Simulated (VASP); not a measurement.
A run of VASP 6.6.1 is set up as follows.

The input INCAR:

```
PREC = Accurate
ENCUT = 520
EDIFF = 1E-8
ISMEAR = 0
SIGMA = 0.01
LREAL = False
LASPH = True
NELM = 60
ALGO = Normal
ISIF = 2
LWAVE = False
LCHARG = False
METAGGA = R2SCAN
LMIXTAU = True
LCALCEPS = True
```

File KPOINTS:

```
regular mesh
0
Gamma
  6 6 6
```

Contents of POSCAR:

```
GaP
1.0
    0.0000000000      2.7253992874      2.6436373088
    2.7253992874      0.0000000000      2.6436373088
    2.7253992874      2.7253992874      0.0000000000
Ga P
1 1
Direct
    0.0000000000      0.0000000000      0.0000000000
    0.2500000000      0.2500000000      0.2500000000
```

Potentials or basis: VASP PAW PBE potentials, release 64 (Ga_d, P).

Run with:

```bash
$ cat potpaw_PBE.64/Ga_d/POTCAR potpaw_PBE.64/P/POTCAR > POTCAR
$ mpirun -np 1 vasp_std > vasp.out
```

(1) Predict the electronic dielectric tensor (diagonal).

(2) What does it give for the Born charges (mean of the diagonal)?

(3) What does it give for the band gap on the k mesh?

## Answers

(1) 9.01, 9.01, 8.72.

(2) Ga +2.12; P -2.12 e.

(3) 1.58 eV (least direct gap 2.49 eV).

Caveat: the cell differs from its parent crystal (uniaxial z strain -3.0%).

Run time: the VASP run behind this (2 atoms in its input) took 23 min (wall time) on one MPI rank of Intel Xeon 6975P-C (Granite Rapids). The host was shared with other jobs.

Checking the settings:

The output of the VASP run above holds a warning:

```
One or more components of EFIELD_PEAD are too large for comfort. In
all probability, you are too near to the onset of Zener tunneling.
Possible SOLUTIONS:
) Choose a smaller electric field.
) Use a less dense grid of k-points.
```

The finite field is too strong for this gap and k mesh. Near the onset of Zener tunnelling the polarised state is no longer stable, and the response needn't be linear. A weaker field also needs a tight EDIFF, as the signal shrinks with it.

The run was repeated with this line in the INCAR, and nothing else changed:

```
EFIELD_PEAD = 0.002 0.002 0.002
```

The warning no longer appears.

|  | first run | second run |
| --- | --- | --- |
| electronic dielectric constant, mean of the diagonal | 8.91 | 8.93 |
| largest Born charge in size, mean of the diagonal (e) | 2.12 | 2.17 |

With the change the largest Born charge rises by 0.05 e. The weaker field's signal is nearer the noise of the electronic convergence, so the difference is a guide to the uncertainty rather than a correction.

Both runs used VASP 6.6.1, the later one in a build with local bug fixes that don't change this comparison. The second took 16 min on one core of an Intel Xeon Platinum 8375C, on a shared host.
